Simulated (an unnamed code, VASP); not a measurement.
# SnGe: VASP beside the unnamed code, part 2 of 3

One calculation is typed for both programs; each brings its own data sets. How far apart do they land? The cell is taken from a series of runs on this material, whose earlier steps may have relaxed, scaled, displaced or heated it; both programs get it as it stands.

VASP 6.6.1 and the unnamed code.

So far: Starting point; the unnamed code: zone-centre phonons, PBEsol, pair 1.

## (3) VASP: zone-centre phonons, PBEsol, pair 1

Level of this step: PBEsol; plane waves and PAW (Ge_d, Sn_d) (VASP).

The same cell, functional, mesh and smearing now go to VASP, with its own data sets.

Lines of VASP's logs that name or quote its potential files are left out.

The input, INCAR:

```
SYSTEM = SnGe
PREC = Accurate
ENCUT = 500
EDIFF = 1E-08
NELM = 120
ISMEAR = 0
SIGMA = 0.01
LREAL = .FALSE.
ALGO = Normal
GGA = PS
NBANDS = 20
LORBIT = 11
LWAVE = .FALSE.
LCHARG = .FALSE.
ISIF = 2
LDIPOL = .TRUE.
IDIPOL = 3
DIPOL = 0.5 0.5 0.395
LVHAR = .TRUE.
IBRION = 8
LASPH = .TRUE.
GGA_COMPAT = .FALSE.
EFERMI = MIDGAP
NELMDL = -8
KPAR = 2
```

The input, POSCAR:

```
SnGe
1.0
    4.3425388045      0.0000000000      0.0000000000
   -2.1712694023      3.7607489216      0.0000000000
    0.0000000000      0.0000000000     25.3000000000
Ge Sn
1 1
Direct
    0.3333333333      0.6666666667      0.4096941457
    0.6666666667      0.3333333333      0.3808196883
```

The input, KPOINTS:

```
Automatic mesh
0
Gamma
9 9 1
0 0 0
```

Potentials, in the order of the species: Ge_d and Sn_d (PBE family, release 64).

The run is started by

```bash
> mpirun -np 2 vasp_std
```

Numbers of over 12 decimals in the logs are rounded to 6 here.

The program printed:

```text
[banner, memory and clock lines left out]
running    2 mpi-ranks, on    1 nodes
 distrk:  each k-point on    1 cores,    2 groups
 distr:  one band on    1 cores,    1 groups

 POSCAR found type information on POSCAR GeSn
 POSCAR found :  2 types and       2 ions
|                                                                             |
|               ----> ADVICE to this user running VASP <----                  |
|                                                                             |
|     You enforced a specific xc type in the INCAR file but a different       |
|     [... a line on the potential file left out ...]
|     I HOPE YOU KNOW WHAT YOU ARE DOING!                                     |
|                                                                             |

 LDA part: xc-table for (Slater+PW92), standard interpolation
 POSCAR, INCAR and KPOINTS ok, starting setup
 FFT: planning ... GRIDC
 FFT: planning ... GRID_SOFT
 FFT: planning ... GRID
 WAVECAR not read
 entering main loop
       N       E                     dE             d eps       ncg     rms          rms(c)
DAV:   1     0.160008728370E+03    0.16001E+03   -0.13090E+04   584   0.119E+03
DAV:   2     0.790386449364E+01   -0.15210E+03   -0.14990E+03   548   0.258E+02
DAV:   3    -0.775754957142E+01   -0.15661E+02   -0.15615E+02   692   0.105E+02
DAV:   4    -0.821522669538E+01   -0.45768E+00   -0.45728E+00   564   0.226E+01
DAV:   5    -0.823816024700E+01   -0.22934E-01   -0.22931E-01   700   0.422E+00
DAV:   6    -0.823881969429E+01   -0.65945E-03   -0.65944E-03   700   0.529E-01
DAV:   7    -0.823883467325E+01   -0.14979E-04   -0.14979E-04   720   0.861E-02
DAV:   8    -0.823883533083E+01   -0.65758E-06   -0.65752E-06   724   0.167E-02    0.299E+00
DAV:   9    -0.807438314463E+01    0.16445E+00   -0.27556E-01   580   0.396E+00    0.168E+00
DAV:  10    -0.801357656192E+01    0.60807E-01   -0.13865E-01   600   0.327E+00    0.321E-01
DAV:  11    -0.801134774323E+01    0.22288E-02   -0.22814E-02   568   0.157E+00    0.152E-01
DAV:  12    -0.801023693641E+01    0.11108E-02   -0.26585E-03   576   0.404E-01    0.627E-02
DAV:  13    -0.800979704623E+01    0.43989E-03   -0.45691E-04   656   0.139E-01    0.365E-02
DAV:  14    -0.800977094632E+01    0.26100E-04   -0.42675E-04   548   0.894E-02    0.214E-02
[...]
DAV:  21    -0.801056189175E+01   -0.33870E-04   -0.12138E-06   432   0.256E-03    0.417E-04
DAV:  22    -0.801057659931E+01   -0.14708E-04   -0.62514E-07   464   0.225E-03    0.153E-04
DAV:  23    -0.801057925793E+01   -0.26586E-05   -0.55472E-08   508   0.110E-03    0.118E-04
DAV:  24    -0.801058022451E+01   -0.96658E-06   -0.16217E-08   460   0.585E-04    0.290E-05
DAV:  25    -0.801058049336E+01   -0.26884E-06   -0.35756E-09   516   0.247E-04    0.169E-05
DAV:  26    -0.801058054572E+01   -0.52365E-07    0.30934E-10   468   0.118E-04    0.104E-05
DAV:  27    -0.801058057110E+01   -0.25373E-07    0.48064E-10   456   0.933E-05    0.454E-06
DAV:  28    -0.801058057555E+01   -0.44547E-08    0.77316E-10   436   0.511E-05
   1 F= -.80105806E+01 E0= -.80105806E+01  d E =-.126579E-50
 Linear response reoptimize wavefunctions to high precision
DAV:   1    -0.801058057807E+01   -0.25184E-08    0.77143E-10   396   0.374E-05
DAV:   2    -0.801058057814E+01   -0.76398E-10    0.80193E-10   392   0.218E-05
 Linear response DOF=           4
 Linear response progress:
  Degree of freedom:   1/  4
       N       E                     dE             d eps       ncg     rms          rms(c)
RMM:   1    -0.188409047087E+00   -0.18841E+00    0.72539E+00  2252   0.421E+01
RMM:   2    -0.196107449064E+00   -0.76984E-02   -0.15923E-02  2988   0.986E-01    0.681E-02
RMM:   3    -0.196242958904E+00   -0.13551E-03   -0.21229E-03  3278   0.365E-01    0.392E-02
RMM:   4    -0.196259771709E+00   -0.16813E-04   -0.29251E-04  3357   0.144E-01    0.798E-03
RMM:   5    -0.196287348292E+00   -0.27577E-04   -0.46856E-05  3420   0.578E-02    0.374E-03
RMM:   6    -0.196315977629E+00   -0.28629E-04   -0.77815E-06  3394   0.219E-02    0.724E-04
RMM:   7    -0.196317090209E+00   -0.11126E-05   -0.22123E-06  3385   0.988E-03    0.507E-04
RMM:   8    -0.196319391609E+00   -0.23014E-05   -0.68958E-07  3466   0.447E-03    0.134E-04
RMM:   9    -0.196318591671E+00    0.79994E-06   -0.45078E-07  3425   0.229E-03    0.145E-04
RMM:  10    -0.196319981696E+00   -0.13900E-05   -0.36375E-07  3500   0.106E-03    0.279E-05
RMM:  11    -0.196319977350E+00    0.43465E-08   -0.14421E-07  3647   0.547E-04    0.498E-05
RMM:  12    -0.196320432426E+00   -0.45508E-06   -0.25840E-07  3467   0.292E-04    0.108E-05
RMM:  13    -0.196320237736E+00    0.19469E-06   -0.22669E-07  3456   0.170E-04    0.275E-05
RMM:  14    -0.196320245848E+00   -0.81125E-08   -0.21730E-07  3651   0.995E-05    0.309E-05
RMM:  15    -0.196320295905E+00   -0.50057E-07   -0.15175E-07  3476   0.651E-05    0.262E-05
RMM:  16    -0.196320282676E+00    0.13229E-07   -0.18382E-07  3497   0.461E-05    0.302E-05
 first order change of Fermi-energy  -0.43699E-04
 force on displaced ion       1 direction 1 :  -8.677  -0.062  -0.000
 Linear response progress:
  Degree of freedom:   2/  4
       N       E                     dE             d eps       ncg     rms          rms(c)
RMM:   1    -0.197144621245E+00   -0.19714E+00    0.85356E+00   662   0.461E+01
[...]
RMM:   4    -0.197602340488E+00    0.16078E-03   -0.11841E-03   879   0.354E-01    0.376E-02
RMM:   5    -0.197687775453E+00   -0.85435E-04   -0.39483E-04   980   0.168E-01    0.242E-02
RMM:   6    -0.197947294694E+00   -0.25952E-03   -0.79524E-05   922   0.703E-02    0.759E-03
RMM:   7    -0.198041571071E+00   -0.94276E-04   -0.17784E-05   920   0.287E-02    0.665E-03
RMM:   8    -0.198169675124E+00   -0.12810E-03   -0.19013E-05   974   0.164E-02    0.210E-03
RMM:   9    -0.198194924589E+00   -0.25249E-04   -0.55286E-06   926   0.723E-03    0.164E-03
RMM:  10    -0.198194034138E+00    0.89045E-06   -0.12499E-05   906   0.844E-03    0.920E-04
RMM:  11    -0.198195751209E+00   -0.17171E-05   -0.15675E-06   914   0.345E-03    0.458E-04
RMM:  12    -0.198189264880E+00    0.64863E-05   -0.17815E-06   875   0.261E-03    0.264E-04
RMM:  13    -0.198186812684E+00    0.24522E-05   -0.31805E-07   960   0.132E-03    0.114E-04
RMM:  14    -0.198184431455E+00    0.23812E-05   -0.88680E-08   954   0.803E-04    0.560E-05
RMM:  15    -0.198183330718E+00    0.11007E-05   -0.15392E-08   886   0.505E-04    0.253E-05
RMM:  16    -0.198183229577E+00    0.10114E-06   -0.65412E-09  1029   0.293E-04    0.146E-05
RMM:  17    -0.198183413091E+00   -0.18351E-06   -0.13560E-09  1012   0.129E-04    0.111E-05
RMM:  18    -0.198183831949E+00   -0.41886E-06   -0.90231E-10   954   0.103E-04    0.738E-06
RMM:  19    -0.198184264110E+00   -0.43216E-06    0.40671E-11   905   0.962E-05    0.643E-06
RMM:  20    -0.198184519578E+00   -0.25547E-06   -0.25433E-09   954   0.807E-05    0.311E-06
RMM:  21    -0.198184629081E+00   -0.10950E-06   -0.71127E-10  1026   0.423E-05    0.162E-06
RMM:  22    -0.198184657404E+00   -0.28323E-07    0.11240E-09  1009   0.283E-05    0.703E-07
RMM:  23    -0.198184670645E+00   -0.13241E-07    0.32585E-09   984   0.227E-05    0.464E-07
RMM:  24    -0.198184679245E+00   -0.86009E-08    0.23992E-10   953   0.213E-05    0.206E-07
 first order change of Fermi-energy  -0.50535E+00
 force on displaced ion       1 direction 3 :   0.000   0.000  -0.642
 Linear response progress:
  Degree of freedom:   3/  4
       N       E                     dE             d eps       ncg     rms          rms(c)
RMM:   1    -0.214023873481E+00   -0.21402E+00    0.41041E-01  1913   0.873E+00
RMM:   2    -0.219554457053E+00   -0.55306E-02   -0.24102E-02  2902   0.136E+00    0.996E-02
RMM:   3    -0.219846777446E+00   -0.29232E-03   -0.45073E-03  3296   0.638E-01    0.354E-02
RMM:   4    -0.219872304853E+00   -0.25527E-04   -0.10060E-03  3503   0.320E-01    0.217E-02
RMM:   5    -0.219884698224E+00   -0.12393E-04   -0.28471E-04  3292   0.153E-01    0.868E-03
RMM:   6    -0.219902438896E+00   -0.17741E-04   -0.74867E-05  3596   0.833E-02    0.459E-03
RMM:   7    -0.219915930090E+00   -0.13491E-04   -0.19896E-05  3464   0.414E-02    0.260E-03
RMM:   8    -0.219923394967E+00   -0.74649E-05   -0.70103E-06  3645   0.213E-02    0.139E-03
RMM:   9    -0.219924883769E+00   -0.14888E-05   -0.35525E-06  3551   0.111E-02    0.131E-03
RMM:  10    -0.219927587079E+00   -0.27033E-05   -0.11622E-06  3596   0.595E-03    0.684E-04
RMM:  11    -0.219929424210E+00   -0.18371E-05   -0.89226E-07  3506   0.307E-03    0.334E-04
RMM:  12    -0.219931024053E+00   -0.15998E-05   -0.39779E-07  3511   0.165E-03    0.356E-05
RMM:  13    -0.219931009437E+00    0.14616E-07   -0.31289E-07  3555   0.885E-04    0.487E-05
RMM:  14    -0.219931247217E+00   -0.23778E-06   -0.16157E-07  3562   0.471E-04    0.224E-05
RMM:  15    -0.219931376467E+00   -0.12925E-06   -0.12315E-07  3621   0.255E-04    0.114E-05
RMM:  16    -0.219931358103E+00    0.18364E-07   -0.68381E-08  3555   0.142E-04    0.317E-05
RMM:  17    -0.219931528310E+00   -0.17021E-06   -0.41859E-08  3521   0.842E-05    0.295E-06
RMM:  18    -0.219931520152E+00    0.81573E-08   -0.40789E-08  3409   0.544E-05    0.304E-06
 first order change of Fermi-energy  -0.11296E-03
 force on displaced ion       2 direction 1 :  -8.603  -0.058   0.000
 Linear response progress:
  Degree of freedom:   4/  4
       N       E                     dE             d eps       ncg     rms          rms(c)
RMM:   1    -0.225293660630E+00   -0.22529E+00    0.93154E-01   555   0.111E+01
RMM:   2    -0.231589374929E+00   -0.62957E-02   -0.34890E-02   899   0.173E+00    0.224E-01
RMM:   3    -0.224347985466E+00    0.72414E-02   -0.11787E-02   851   0.851E-01    0.546E-02
RMM:   4    -0.224118180427E+00    0.22981E-03   -0.21991E-03   889   0.471E-01    0.423E-02
RMM:   5    -0.224312332387E+00   -0.19415E-03   -0.55301E-04   963   0.205E-01    0.212E-02
RMM:   6    -0.224582709684E+00   -0.27038E-03   -0.10005E-04   952   0.890E-02    0.106E-02
RMM:   7    -0.224756189850E+00   -0.17348E-03   -0.25095E-05  1020   0.422E-02    0.715E-03
RMM:   8    -0.224942807682E+00   -0.18662E-03   -0.24652E-05   887   0.265E-02    0.404E-03
RMM:   9    -0.224958584147E+00   -0.15776E-04   -0.10894E-05   954   0.119E-02    0.156E-03
RMM:  10    -0.224979016838E+00   -0.20433E-04   -0.32254E-06   876   0.705E-03    0.115E-03
RMM:  11    -0.224975095768E+00    0.39211E-05   -0.68496E-06   938   0.521E-03    0.508E-04
RMM:  12    -0.224970409309E+00    0.46865E-05   -0.79602E-07   899   0.244E-03    0.311E-04
RMM:  13    -0.224960845138E+00    0.95642E-05   -0.72595E-07   913   0.183E-03    0.149E-04
RMM:  14    -0.224960197892E+00    0.64725E-06   -0.95192E-08  1010   0.737E-04    0.122E-04
RMM:  15    -0.224958927654E+00    0.12702E-05   -0.38350E-08   865   0.632E-04    0.626E-05
RMM:  16    -0.224958578743E+00    0.34891E-06   -0.52934E-10   993   0.261E-04    0.581E-05
RMM:  17    -0.224958646634E+00   -0.67891E-07   -0.72701E-10   935   0.135E-04    0.184E-05
RMM:  18    -0.224958825330E+00   -0.17870E-06   -0.16146E-09   974   0.128E-04    0.226E-05
RMM:  19    -0.224959151467E+00   -0.32614E-06   -0.15696E-10   890   0.868E-05    0.117E-05
RMM:  20    -0.224959742859E+00   -0.59139E-06   -0.65272E-10   990   0.884E-05    0.458E-06
RMM:  21    -0.224959937006E+00   -0.19415E-06   -0.20890E-10   933   0.481E-05    0.393E-06
RMM:  22    -0.224960145089E+00   -0.20808E-06   -0.40360E-10   999   0.478E-05    0.276E-06
RMM:  23    -0.224960175936E+00   -0.30847E-07    0.30434E-10   971   0.320E-05    0.151E-06
RMM:  24    -0.224960184995E+00   -0.90592E-08   -0.33374E-10   940   0.298E-05    0.119E-06
 first order change of Fermi-energy   0.23464E+00
 force on displaced ion       2 direction 3 :  -0.000   0.000  -5.861
 Linear response finished
```

From OUTCAR (step 3):

```text
ion  position               nearest neighbor table
   1  0.333  0.667  0.410-   2 2.61   2 2.61   2 2.61
   2  0.667  0.333  0.381-   1 2.61   1 2.61   1 2.61

  LATTYP: Found a hexagonal cell.
 ALAT       =     4.3425388045
 C/A-ratio  =     5.8260849561

 Subroutine GETGRP returns: Found  6 space group operations
 (whereof  6 operations were pure point group operations)

The static configuration has the point symmetry C_3v.

 Found     12 irreducible k-points:

   k-points           NKPTS =     12   k-points in BZ     NKDIM =     12   number of bands    NBANDS=     20

   dimension x,y,z NGX =    32 NGY =   32 NGZ =  192
   dimension x,y,z NGXF=    64 NGYF=   64 NGZF=  384

   ENCUT  =  500.0 eV  36.75 Ry    6.06 a.u.   7.92  7.92 46.13*2*pi/ulx,y,z

   NELECT =      28.0000    total number of electrons

 k-points in reciprocal lattice and weights: Automatic mesh
   0.00000000  0.00000000  0.00000000       0.012
   0.11111111  0.00000000  0.00000000       0.074
   0.22222222  0.00000000  0.00000000       0.074
   0.33333333  0.00000000  0.00000000       0.074
   0.44444444  0.00000000  0.00000000       0.074
   0.11111111  0.11111111  0.00000000       0.074
   0.22222222  0.11111111  0.00000000       0.148
   0.33333333  0.11111111  0.00000000       0.148
   0.44444444  0.11111111  0.00000000       0.074
   0.22222222  0.22222222  0.00000000       0.074
   0.33333333  0.22222222  0.00000000       0.148
   0.33333333  0.33333333  0.00000000       0.025

 dipolmoment           0.000000      0.000000      0.023143 electrons x Angstroem

 average (electrostatic) potential at core
       1 -81.7993       2-109.7526

  Total       -0.5751283     -0.5751283     -0.0253125      0.0000000      0.0000000      0.0000000
  in kB       -2.2301637     -2.2301637     -0.0981540      0.0000000      0.0000000      0.0000000
  external PRESSURE =      -1.5194938 kB  Pullay stress =       0.0000000 kB

  energy-cutoff  :      500.00
  volume of cell :      413.18
      direct lattice vectors                 reciprocal lattice vectors
     4.342538805  0.000000000  0.000000000     0.230280038  0.132952242  0.000000000
    -2.171269402  3.760748922  0.000000000     0.000000000  0.265904484  0.000000000
     0.000000000  0.000000000 25.300000000     0.000000000  0.000000000  0.039525692

 POSITION                                       TOTAL-FORCE (eV/Angst)
 -----------------------------------------------------------------------------------
     -0.00000      2.50717     10.36526        -0.000000      0.000000      0.000186
      2.17127      1.25358      9.63474         0.000000      0.000000     -0.000186
 -----------------------------------------------------------------------------------
    total drift:                                0.000002     -0.000001     -0.000774

 Eigenvectors and eigenvalues of the dynamical matrix
 ----------------------------------------------------

   1 f  =    6.849622 THz    43.037445 2PiTHz  228.478802 cm-1    28.327748 meV
             X         Y         Z           dx          dy          dz
     -0.000000  2.507166 10.365262    -0.640207    0.461095    0.000000
      2.171269  1.253583  9.634738     0.498579   -0.359091    0.000000

   2 f  =    6.849622 THz    43.037445 2PiTHz  228.478802 cm-1    28.327748 meV
             X         Y         Z           dx          dy          dz
     -0.000000  2.507166 10.365262    -0.461095   -0.640207   -0.000000
      2.171269  1.253583  9.634738     0.359091    0.498579   -0.000000

   3 f  =    4.123579 THz    25.909213 2PiTHz  137.547799 cm-1    17.053746 meV
             X         Y         Z           dx          dy          dz
     -0.000000  2.507166 10.365262    -0.000000   -0.000000   -0.499599
      2.171269  1.253583  9.634738    -0.000000   -0.000000    0.866257

   4 f/i=    0.014080 THz     0.088469 2PiTHz    0.469670 cm-1     0.058232 meV
             X         Y         Z           dx          dy          dz
     -0.000000  2.507166 10.365262     0.391821    0.473290    0.000000
      2.171269  1.253583  9.634738     0.503123    0.607733    0.000000

   5 f/i=    0.014080 THz     0.088469 2PiTHz    0.469670 cm-1     0.058232 meV
             X         Y         Z           dx          dy          dz
     -0.000000  2.507166 10.365262    -0.473290    0.391821    0.000000
      2.171269  1.253583  9.634738    -0.607733    0.503123    0.000000

   6 f/i=    1.665873 THz    10.466990 2PiTHz   55.567549 cm-1     6.889495 meV
             X         Y         Z           dx          dy          dz
     -0.000000  2.507166 10.365262    -0.000000   -0.000000    0.866257
      2.171269  1.253583  9.634738    -0.000000   -0.000000    0.499599

 ELASTIC MODULI CONTR FROM IONIC RELAXATION (kBar)
 Direction    XX          YY          ZZ          XY          YZ          ZX
 --------------------------------------------------------------------------------
 XX         -37.4897     -4.3718    -22.3607      0.0000    -13.1006      0.0000
 YY          -4.3718    -37.4897    -22.3607      0.0000     13.1006     -0.0000
 ZZ         -22.3607    -22.3607    -23.8884      0.0000     -0.0000      0.0000
 XY           0.0000      0.0000      0.0000    -16.5590     -0.0000    -18.6243
 YZ         -13.1006     13.1006     -0.0000     -0.0000    -10.3646      0.0000
 ZX           0.0000     -0.0000      0.0000    -18.6243      0.0000    -20.9472
 --------------------------------------------------------------------------------

 vacuum level on the upper side and lower side of the slab         1.425         1.168
```

The gap is read on the k-mesh alone, so it is an upper bound where the band edges lie off the mesh. Energies printed during the response cycles are not total energies of the cell. The PAW data sets were made with PBE, which is usual practice but a small mismatch for other functionals.

## (4) Side by side

Known differences besides the potentials themselves: the unnamed code cuts the interaction across the vacuum, VASP repeats the sheet with a dipole correction (LDIPOL); the cutoff is 420 eV in the unnamed code and 500 eV in VASP; the unnamed code makes its cores anew for this functional, VASP keeps those of its PBE data sets. Total energies have different zeros and are not compared.

Both answers:

| quantity | unnamed code | VASP | difference |
| --- | --- | --- | --- |
| frequency 1 of the sorted lists (cm⁻¹) | 0.0 | -55.6 | +55.6 |

That frequency is where the two lists differ most. Here are all the zone-centre modes by rising frequency (cm⁻¹; imaginary ones negative). Three are rigid translations and should lie at zero:

| program | modes |
| --- | --- |
| unnamed code | 0.0, 0.0, 0.0, 140.7, 228.0, 228.0 |
| VASP | -55.6, -0.5, -0.5, 137.5, 228.5, 228.5 |

Not compared: the zone-centre modes one by one (VASP has an acoustic mode far from zero). Where the cell holds vacuum, a pressure given here is an average over it and none of the material.

## Going back: the dipole correction in a response run

The input of VASP's phonon run in step 3 combines linear response (IBRION = 8) with the dipole correction (LDIPOL). VASP doesn't warn of that, but in this version the combination can spoil the modes that move atoms along the normal. The modes show it: a free slab can be moved in any direction at no cost, so three of them must be zero, yet only two lie within 10 cm⁻¹ of zero.

The rerun leaves the dipole correction out. Changes to INCAR:

```diff
-LDIPOL = .TRUE.
-IDIPOL = 3
-DIPOL = 0.5 0.5 0.395
-LVHAR = .TRUE.
-KPAR = 2
+KPAR = 4
```

KPAR shares the k points among the ranks. The runs side by side:

| run | LDIPOL |
| --- | --- |
| first run | on |
| rerun | off |
| finite displacements | on |

The modes in cm⁻¹, with imaginary ones negative and each column sorted, so that a row need not be the same vibration throughout:

| no. | first run | rerun | finite displacements | unnamed code, unchanged |
| --- | --- | --- | --- | --- |
| 1 | -55.6 | -0.4 | -0.2 | 0.0 |
| 2 | -0.5 | -0.4 | -0.2 | 0.0 |
| 3 | -0.5 | -0.1 | 0.0 | 0.0 |
| 4 | 137.5 | 140.1 | 140.4 | 140.7 |
| 5 | 228.5 | 228.5 | 228.1 | 228.0 |
| 6 | 228.5 | 228.5 | 228.1 | 228.0 |

Finite displacements (IBRION = 6) are an independent check, and do work with the dipole correction. Row by row, the rerun and that check differ by at most 0.4 cm⁻¹. The first run was on 2 MPI ranks of Intel Xeon Platinum 8488C (Sapphire Rapids), shared host. The new runs used another build of VASP 6.6.1, on 4 MPI ranks of AMD EPYC (Zen 4) in a virtual machine, shared host.

Row by row, the first run and the rerun differ most at no. 1 (-55.6 against -0.4 cm⁻¹). Row by row, the rerun and the unnamed code differ by at most 0.6 cm⁻¹. The new values replace the first ones. The other numbers above are still those of the first settings.

[end of part 2 of 3]

[Lines on the potential files, build, host, timing and source positions are cut from VASP's logs without a mark.]

[Logs are printed without paths, hosts, clocks, repeated set-up lines and the standing remarks that a program may print on its own settings, such as how far it seeks lower states.]

[Hosts, paths, dates, database ids (printed as entryN), source tags and the programs' standing remarks are cut or masked in the printed files.]

[VASP runs that did not converge can be left out without a line of their own.]
